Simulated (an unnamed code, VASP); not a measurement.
**Ta2N: VASP beside the unnamed code**

Aim: how closely do two programs agree when they are given the same cell, functional and k mesh? The structure shown is the start of the unnamed-code relaxation below; VASP solves that cell, so the two are compared at the walk's first step.

Program: the unnamed code. Level of theory: plane waves, with VASP 6.6.1 beside it; single point at PBEsol. Results are calculated unless marked as measured.

## (1) Starting point

The cell holds 3 atoms: 1 N and 2 Ta. Its edges and angles: a = 3.100 Å, b = 3.100 Å, c = 28.600 Å, α = 90.0°, β = 90.0°, γ = 120.0°. It derives from Ta2N. Vacuum lies along c. The height across the vacuum is the one that the program set for its solve, not the one typed.

## (2) the unnamed code: relaxation, PBEsol

The unnamed code runs on its PAW soft_1 files.

The two programs are compared at the cell with which this relaxation starts, whose forces are those of its first step.

File input.yaml:

```yaml
crystal:
  lattice:
    - [3.1, 0.0, 0.0]
    - [-1.55, 2.68468, 0.0]
    - [0.0, 0.0, 20.0]
  atoms:
    - { symbol: "N", position: [0.0, 0.0, 0.5] }
    - { symbol: Ta, position: [0.333333, 0.666667, 0.56] }
    - { symbol: Ta, position: [0.666667, 0.333333, 0.44] }
  periodic: [true, true, false]
kpoints:
  mp_grid: { grid: [9, 9, 1] }
hamiltonian:
  xc: pbesol
  pseudopotentials: { kind: paw, paw: { folder: soft_1 }, xc_functional: pbe }
scf:
  occupations: { method: gaussian, width: 0.1 }
output:
  forces: true
  stress: true
  eigenvalues: true
relax:
  adjacent_minimum: "off"
  f_tol: 0.05
  max_steps: 80
  cell: { stress_2d_tol: 0.02 }
```

On the command line:

```sh
> dft run input.yaml --threads 4 --pin off --max-ram 16384MiB --backend cpu --events-out ev --progress --plain --runs-dir out
```

Some long numbers in the logs are rounded to 6 decimals here.

What it wrote:

```text
Warning: crystal.periodic: the lattice vector that does not repeat stood 0.000° off the slab's normal, 20.000 Å along it as the deck builds it. The run solves the slab on a vector along the normal, 28.600 Å long, with every atom where it was (on the deck's vector they left 17.60 Å outside them, and the widest stretch free of ions among them is 1.20 Å). A fractional position that the run reports is one of the run's ce [...]
Warning: the atoms were moved onto the symmetric positions of the space group found under crystal.symmetry.tolerance 1.0e-5 (fractional; no operation is sought that the atoms, as they stand in a round, miss by more than twice it, and no atom is moved by as much as it), and the run uses the moved positions. Before a round's move an operation carried an atom to 3.10e-6 Å from where it should land, the largest such dist [...]
[...]
relax step   5: F+E_penalty+E_count = -19992.86409843 eV  Δ(F+E_penalty+E_count) = -9.660e-5 eV  max|allowed force component| = 2.153e-4 eV/Å  Δτ_max = 0.0007 Å  P = -0.006 N/m  Ω = 232.695 Å³  energy of the carried Pulay correction = +9.590e-4 eV  fix = [c, alpha, beta]  reactions: c -0.000 N/m  (4 SCF iters, dr2 threshold 4.56e-8 eV, accepted)
[...]
relax step   6: F+E_penalty+E_count = -19992.86320802 eV  Δ(F+E_penalty+E_count) = +8.904e-4 eV  max|allowed force component| = 2.456e-4 eV/Å  Δτ_max = 0.0000 Å  P = -0.026 N/m  Ω = 232.695 Å³  fix = [c, alpha, beta]  reactions: c -0.000 N/m  stress off target by 2.63e-2 N/m on what of the cell is left free  SCF on the basis re-selected at this cell (its energy is not comparable with the rows above)  (7 SCF iters)
[...]
relax step   7: F+E_penalty+E_count = -19992.86321660 eV  Δ(F+E_penalty+E_count) = -8.578e-6 eV  max|allowed force component| = 1.899e-5 eV/Å  Δτ_max = 0.0001 Å  P = -0.001 N/m  Ω = 232.654 Å³  energy of the carried Pulay correction = +7.410e-6 eV  fix = [c, alpha, beta]  reactions: c -0.000 N/m  (4 SCF iters, dr2 threshold 1.12e-9 eV, accepted)
[...]
relax step   8: F+E_penalty+E_count = -19992.86321118 eV  Δ(F+E_penalty+E_count) = +5.420e-6 eV  max|allowed force component| = 1.822e-5 eV/Å  Δτ_max = 0.0000 Å  P = -0.001 N/m  Ω = 232.654 Å³  fix = [c, alpha, beta]  reactions: c -0.000 N/m  stress off target by 8.18e-4 N/m on what of the cell is left free  SCF on the basis re-selected at this cell (its energy is not comparable with the rows above)  (5 SCF iters)
basis re-selected at this cell: Δ(F+E_penalty+E_count) = +5.420e-6 eV, ΔP = -0.000 N/m vs the last step (what re-selecting the basis moved, of the pressure what is left beyond the Pulay correction that the steps carried, after the strain that the cell walked since its last selection, with what the two solves' SCF thresholds leave and, on support functions, any second-order correction that the steps lacked; it is no m [...]
SCF converged after 5 iterations
Free energy (F): -19992.863211 eV
Harris-Foulkes:  -19992.863211 eV  (|F-HF|=5.09e-11)
Internal energy: -19992.857687 eV  (E = F + TS)
E sigma→0 (E₀):  -19992.860449 eV
Entropy (-TS):   -0.005524 eV (-1.841 meV/atom)
Fermi energy:    -4.866654 eV
--- Per-component energies (eV) ---
  E_band       = -935.811342
  E_kinetic    = 915.227699
  E_local      = -63344.935243  (includes V_loc(G=0)·N_el)
  E_nonlocal   = 17.943789
  E_hartree    = 31123.239353
  E_xc         = -695.212271
  E_vxc        = -540.194897  (∫ρ·V_xc dr)
  E_paw        = -16486.007313  (= ΣΔE_a)
  E_vpaw       = -230.332354  (= ΣTr[D̂ρ^β])
  E_aug_tail   = 0.001028  (compensation charges beyond the density's cutoff)
  E_ewald      = 28476.429745
  E_core_change = 0.455524  (= ΣΔE_core)
  E_smearing   = -0.005524  (= −TS)
  E_closure    = 0.000000  (closes the sum)
  Σ components = -19992.863211   (vs F -19992.863211, Δ=0.00e0)
--- Forces (eV/Å), atoms counted from 1 ---
  atom   1  N      0.00000000     0.00000000     0.00000000
  atom   2  Ta     0.00000000    -0.00000000    -0.00001822
  atom   3  Ta    -0.00000000     0.00000000     0.00001822
  max |Σ_I F_I| component: 1.85e-17 eV/Å
--- 2D stress c σ (N/m, compression-positive) ---
       -0.000818       0.000000      -0.000000
        0.000000      -0.000818      -0.000000
       -0.000000      -0.000000      -0.000000
  P = ½ c Tr σ = -0.0008 N/m
--- Band table (eV; the first three rows and the last of 12) ---
  k-point 0: bands = ["-73.4339", "-73.3653", "-40.5547", "-39.7780", "-39.6199", "-39.6199", "-39.5272", "-39.5272", "-22.4560", "-13.8148", "-11.7173", "-11.7173", "-7.5988", "-5.9482", "-5.7791", "-5.6108", "-5.6108", "-3.4936", "-3.4570", "-3.4570"]
  k-point 1: bands = ["-73.4269", "-73.3620", "-40.5322", "-39.8157", "-39.6770", "-39.6506", "-39.5974", "-39.5344", "-22.3507", "-13.4975", "-12.0883", "-11.6752", "-7.1935", "-6.4634", "-6.0666", "-5.5558", "-5.3293", "-4.0063", "-3.5661", "-2.9409"]
  k-point 2: bands = ["-73.4086", "-73.3541", "-40.4803", "-39.9930", "-39.7723", "-39.7270", "-39.7204", "-39.5597", "-22.1188", "-12.9904", "-12.4625", "-11.6109", "-7.5934", "-6.7327", "-6.2502", "-4.8345", "-4.6031", "-4.0019", "-3.1540", "-2.8203"]
  k-point 11: bands = ["-73.3498", "-73.3498", "-40.2758", "-40.2534", "-40.2534", "-39.9312", "-39.7904", "-39.7904", "-21.7079", "-12.6539", "-12.6539", "-11.3579", "-6.3886", "-6.3834", "-6.3834", "-4.6029", "-3.3981", "-3.3981", "-1.6318", "-1.6318"]
--- Relaxed structure (6 steps of the walk, 6 accepted, 2 SCFs on fresh bases) ---
  F+E_penalty+E_count = -19992.86321118 eV   max|allowed force component| = 1.822e-5 eV/Å   (the final SCF, on the basis selected at the relaxed cell)
  cell:  # Å, volume = 232.6543 Å³
    - [3.064836, 0.0, 0]
    - [-1.532418, 2.654226, 0]
    - [0, 0, 28.6]
  atoms:
    - { symbol: N, position: [0, 0, 0.349650] }
    - { symbol: Ta, position: [0.333333, 0.666667, 0.390139] }
    - { symbol: Ta, position: [0.666667, 0.333333, 0.309162] }
```

Wall time 10 s (4 threads of Arm Neoverse V2, shared host); peak memory 0.48 GiB.

## (3) VASP: single point, PBEsol, start cell, pair 1

The same cell, functional, mesh and smearing now go to VASP, with its own data sets.

Lines of VASP's logs that name or quote its potential files are left out.

File INCAR:

```
SYSTEM = Ta2N
PREC = Accurate
ENCUT = 520
EDIFF = 1E-06
NELM = 120
ISMEAR = 0
SIGMA = 0.1
LREAL = .FALSE.
ALGO = Normal
GGA = PS
NBANDS = 19
LASPH = .TRUE.
LORBIT = 11
LWAVE = .FALSE.
LCHARG = .FALSE.
ISIF = 2
LDIPOL = .TRUE.
IDIPOL = 3
DIPOL = 0.5 0.5 0.35
LVHAR = .TRUE.
GGA_COMPAT = .FALSE.
NELMDL = -8
KPAR = 2
```

File POSCAR:

```
Ta2N
1.0
    3.1000010000      0.0000000000      0.0000000000
   -1.5500000000      2.6846790000      0.0000000000
    0.0000000000      0.0000000000     28.6000000000
N Ta
1 2
Direct
    0.0000000000      0.0000000000      0.3496503497
    0.3333332258      0.6666666667      0.3916083916
    0.6666664516      0.3333333333      0.3076923077
```

File KPOINTS:

```
Automatic mesh
0
Gamma
9 9 1
0 0 0
```

The projector-augmented-wave data sets are N and Ta_pv (PBE family, release 64).

On the command line:

```sh
> mpirun -np 2 vasp_std
```

What it wrote:

```text
[banner, memory and clock lines left out]
running    2 mpi-ranks, on    1 nodes
 distrk:  each k-point on    1 cores,    2 groups
 distr:  one band on    1 cores,    1 groups

 POSCAR found type information on POSCAR N Ta
 POSCAR found :  2 types and       3 ions
|                                                                             |
|               ----> ADVICE to this user running VASP <----                  |
|                                                                             |
|     You enforced a specific xc type in the INCAR file but a different       |
|     [... a line on the potential file left out ...]
|     I HOPE YOU KNOW WHAT YOU ARE DOING!                                     |
|                                                                             |

 LDA part: xc-table for (Slater+PW92), standard interpolation
 POSCAR, INCAR and KPOINTS ok, starting setup
 FFT: planning ... GRIDC
 FFT: planning ... GRID_SOFT
 FFT: planning ... GRID
 WAVECAR not read
 entering main loop
       N       E                     dE             d eps       ncg     rms          rms(c)
DAV:   1     0.183289750207E+03    0.18329E+03   -0.13724E+04   568   0.108E+03
DAV:   2    -0.195413369204E+02   -0.20283E+03   -0.20017E+03   629   0.261E+02
DAV:   3    -0.362978247584E+02   -0.16756E+02   -0.16266E+02   565   0.692E+01
DAV:   4    -0.370182750467E+02   -0.72045E+00   -0.70794E+00   672   0.134E+01
DAV:   5    -0.370266524117E+02   -0.83774E-02   -0.83619E-02   589   0.138E+00
DAV:   6    -0.370268463124E+02   -0.19390E-03   -0.19381E-03   656   0.212E-01
DAV:   7    -0.370268502511E+02   -0.39387E-05   -0.39379E-05   597   0.317E-02
DAV:   8    -0.370268504360E+02   -0.18484E-06   -0.18435E-06   640   0.614E-03    0.252E+01
DAV:   9    -0.336109852787E+02    0.34159E+01   -0.26806E+01   568   0.302E+01    0.115E+01
DAV:  10    -0.332442219589E+02    0.36676E+00   -0.32645E+00   513   0.995E+00    0.515E+00
DAV:  11    -0.331584660131E+02    0.85756E-01   -0.41302E-01   537   0.460E+00    0.508E-01
DAV:  12    -0.331552214933E+02    0.32445E-02   -0.68217E-02   605   0.143E+00    0.307E-01
DAV:  13    -0.331544292977E+02    0.79220E-03   -0.16159E-02   596   0.824E-01    0.133E-01
DAV:  14    -0.331541291004E+02    0.30020E-03   -0.29688E-03   541   0.330E-01    0.360E-02
[...]
DAV:  19    -0.331546793732E+02   -0.48703E-04   -0.56195E-06   421   0.112E-02    0.312E-03
DAV:  20    -0.331546933618E+02   -0.13989E-04   -0.76961E-07   428   0.480E-03    0.111E-03
DAV:  21    -0.331547153065E+02   -0.21945E-04   -0.99782E-07   401   0.302E-03    0.818E-04
DAV:  22    -0.331547223625E+02   -0.70560E-05   -0.31391E-07   337   0.200E-03    0.438E-04
DAV:  23    -0.331547331857E+02   -0.10823E-04   -0.33045E-07   331   0.121E-03    0.273E-04
DAV:  24    -0.331547355320E+02   -0.23463E-05   -0.57032E-08   280   0.793E-04    0.143E-04
DAV:  25    -0.331547370456E+02   -0.15135E-05   -0.56129E-08   274   0.513E-04    0.790E-05
DAV:  26    -0.331547373071E+02   -0.26158E-06   -0.83999E-09   255   0.297E-04
   1 F= -.33154737E+02 E0= -.33151458E+02  d E =-.655854E-02
```

Hardware: 2 MPI ranks of Intel Xeon 6975P-C (Granite Rapids), shared host.

From OUTCAR (step 3):

```text
ion  position               nearest neighbor table
   1  0.000  0.000  0.350-   2 2.15   3 2.15   2 2.15   3 2.15   2 2.15   3 2.15
   2  0.333  0.667  0.392-   1 2.15   1 2.15   1 2.15   3 2.99   3 2.99   3 2.99
   3  0.667  0.333  0.308-   1 2.15   1 2.15   1 2.15   2 2.99   2 2.99   2 2.99

  LATTYP: Found a hexagonal cell.
 ALAT       =     3.1000010000
 C/A-ratio  =     9.2258034755

 Subroutine GETGRP returns: Found 12 space group operations
 (whereof  6 operations were pure point group operations)

The static configuration has the point symmetry C_3v.
 The point group associated with its full space group is D_3d.

 Found     12 irreducible k-points:

   k-points           NKPTS =     12   k-points in BZ     NKDIM =     12   number of bands    NBANDS=     19

   dimension x,y,z NGX =    24 NGY =   24 NGZ =  216
   dimension x,y,z NGXF=    48 NGYF=   48 NGZF=  432

   ENCUT  =  520.0 eV  38.22 Ry    6.18 a.u.   5.76  5.76 53.18*2*pi/ulx,y,z

   NELECT =      27.0000    total number of electrons

 k-points in reciprocal lattice and weights: Automatic mesh
   0.00000000  0.00000000  0.00000000       0.012
   0.11111111  0.00000000  0.00000000       0.074
   0.22222222 -0.00000000  0.00000000       0.074
   0.33333333  0.00000000  0.00000000       0.074
   0.44444444 -0.00000000  0.00000000       0.074
   0.11111111  0.11111111  0.00000000       0.074
   0.22222222  0.11111111  0.00000000       0.148
   0.33333333  0.11111111  0.00000000       0.148
   0.44444444  0.11111111  0.00000000       0.074
   0.22222222  0.22222222  0.00000000       0.074
   0.33333333  0.22222222  0.00000000       0.148
   0.33333333  0.33333333  0.00000000       0.025

 dipolmoment           0.000000      0.000000      0.000000 electrons x Angstroem

 average (electrostatic) potential at core
       1 -73.7620       2 -45.9952       3 -45.9952

 E-fermi :  -2.7190

 k-point     1 :       0.0000    0.0000    0.0000
  band No.  band energies     occupation
    ...
     11      -5.5577      2.00000
     12      -3.7600      2.00000
     13      -3.6826      2.00000
     14      -3.3171      2.00000
     15      -3.3171      2.00000
     16      -1.4637      0.00000
     17      -1.3966      0.00000
     18      -1.3966      0.00000
     19      -0.5118      0.00000

 k-point     2 :       0.1111    0.0000    0.0000
  band No.  band energies     occupation
    ...
     11      -5.1570      2.00000
     12      -4.1434      2.00000
     13      -3.9049      2.00000
     14      -3.4258      2.00000
     15      -3.0381      1.99999
     16      -1.8832      0.00000
     17      -1.5137      0.00000
     18      -0.9818      0.00000
     19      -0.0562      0.00000

 k-point     3 :       0.2222   -0.0000    0.0000
  band No.  band energies     occupation
    ...
     10      -9.0624      2.00000
     11      -5.2938      2.00000
     12      -4.5428      2.00000
     13      -4.1277      2.00000
     14      -2.6748      0.53182
     15      -2.3283      0.00000
     16      -1.9451      0.00000
     17      -1.1186      0.00000
     18      -0.8867      0.00000
     19       0.3927      0.00000

  Total       -3.2733861     -3.2733846     -2.9915234     -0.0000006      0.0000000     -0.0000000
  in kB      -22.0337075    -22.0336974    -20.1364430     -0.0000041      0.0000000     -0.0000000
  external PRESSURE =     -21.4012826 kB  Pullay stress =       0.0000000 kB

  energy-cutoff  :      520.00
  volume of cell :      238.02
      direct lattice vectors                 reciprocal lattice vectors
     3.100001000  0.000000000  0.000000000     0.322580541  0.186241945  0.000000000
    -1.550000000  2.684679000  0.000000000     0.000000000  0.372484010  0.000000000
     0.000000000  0.000000000 28.600000000     0.000000000  0.000000000  0.034965035

 POSITION                                       TOTAL-FORCE (eV/Angst)
 -----------------------------------------------------------------------------------
      0.00000      0.00000     10.00000         0.000000      0.000000     -0.000000
     -0.00000      1.78979     11.20000         0.000000      0.000000     -1.236581
      1.55000      0.89489      8.80000         0.000000     -0.000000      1.236581
 -----------------------------------------------------------------------------------
    total drift:                                0.000223      0.000000      0.000001

  FREE ENERGIE OF THE ION-ELECTRON SYSTEM (eV)
  ---------------------------------------------------
  free  energy   TOTEN  =       -33.1547373071 eV

  energy  without entropy=      -33.1481787707  energy(sigma->0) =      -33.15145804

 vacuum level on the upper side and lower side of the slab         2.144         2.144

 total charge
# of ion       s       p       d       tot
------------------------------------------
    1        1.245   2.480   0.000   3.725
    2        0.307   6.191   2.311   8.808
    3        0.307   6.191   2.311   8.808
--------------------------------------------------
tot          1.858  14.862   4.623  21.342

[... 3 further parts left out ...]
```

The run ends at a pressure of -2.14 GPa, with forces up to 1.2 eV/Å.

## (4) Comparison

Known differences besides the potentials themselves: the unnamed code cuts the interaction across the vacuum, VASP repeats the sheet with a dipole correction; the data sets hold 31 valence electrons in the unnamed code (on its PAW soft_1 files) and 27 in VASP; the unnamed code makes its cores anew for this functional, VASP keeps those of its PBE data sets; the unnamed code takes its cutoff from its data sets, VASP runs at 520 eV. Total energies have different zeros and are not compared.

Forces (eV/Å; atoms numbered as in POSCAR):

```
atom       unnamed x, y, z          VASP x, y, z
  N1   0.000, 0.000, 0.000   0.000, 0.000, 0.000
 Ta2  0.000, 0.000, -1.289  0.000, 0.000, -1.237
 Ta3   0.000, 0.000, 1.289   0.000, 0.000, 1.237
```

The forces differ by 25 meV/Å r.m.s., which is 4.2 % of the r.m.s. force of 0.583 eV/Å (both taken over all components). With vacuum in the cell, a pressure given here is an average over mostly empty space and none of the material.

## (5) the unnamed code: relaxation, PBEsol

The two programs are compared at the cell with which this relaxation starts, whose forces are those of its first step.

The structure compared here is the start of the unnamed-code relaxation; VASP solves that cell, so the two are compared at the walk's first step.

File input.yaml:

```yaml
crystal:
  lattice:
    - [3.0648359107, 0.0, 0.0]
    - [-1.5324179554, 2.6542257571, 0.0]
    - [0.0, 0.0, 28.6]
  atoms:
    - { symbol: "N", position: [0.0, 0.0, 0.3496503497] }
    - { symbol: Ta, position: [0.3333333333, 0.6666666667, 0.3901386277] }
    - { symbol: Ta, position: [0.6666666667, 0.3333333333, 0.3091620716] }
  periodic: [true, true, false]
kpoints:
  mp_grid: { grid: [15, 15, 1] }
hamiltonian:
  xc: pbesol
  pseudopotentials: { kind: paw, paw: { folder: soft_1 }, xc_functional: pbe }
scf:
  occupations: { method: gaussian, width: 0.1 }
output:
  forces: true
  stress: true
  eigenvalues: true
  write_density: true
  write_potential: true
  elf: true
  volumetric_format: npy
relax:
  adjacent_minimum: "off"
  f_tol: 0.005
  max_steps: 80
  cell: { stress_2d_tol: 0.02 }
```

On the command line:

```sh
> dft run input.yaml --threads 4 --pin off --max-ram 16384MiB --backend cpu --events-out ev --progress --plain --runs-dir out
```

What it wrote:

```text
[...]
Crystal: 3 atoms, lattice volume = 232.654 Å³
Basis set: ecut = 420 eV, 4499 PW (Γ), exchange–correlation on 48×48×384 points (8 copies of the dense FFT grid, shifted against one another)
Bands: 20, of which v1, the nominal top of the filled ones, is band 16 counted from 1 (15 counted from 0)
Symmetry: 12 space group operations
[...]
k-points: 27 of 225
[...]
--- Relaxed structure (3 steps of the walk, 3 accepted, 1 SCFs on fresh bases) ---
[...]
cell:  # Å, volume = 232.7142 Å³
    - [3.065230, 2.88712386360856e-11, 0]
    - [-1.532615, 2.654567, 0]
    - [0, 0, 28.6]
  atoms:
    - { symbol: N, position: [0, 0, 0.349650] }
    - { symbol: Ta, position: [0.333333, 0.666667, 0.390116] }
    - { symbol: Ta, position: [0.666667, 0.333333, 0.309185] }
[key lines of the parts left out:]
SCF converged after 6 iterations
Free energy (F): -19992.858526 eV
Fermi energy:    -4.953827 eV
P = ½ c Tr σ = 0.0014 N/m
```

Run time: 11 s. Hardware: 4 threads of Arm Neoverse V2, shared host; peak memory 0.53 GiB.

(Part 1 of 2 ends here.)

[Lines on the potential files, build, host, timing and source positions are cut from VASP's logs without a mark.]

[Logs are printed without paths, hosts, clocks, repeated set-up lines and the standing remarks that a program may print on its own settings, such as how far it seeks lower states.]

[Hosts, paths, dates, database ids (printed as entryN), source tags and the programs' standing remarks are cut or masked in the printed files.]
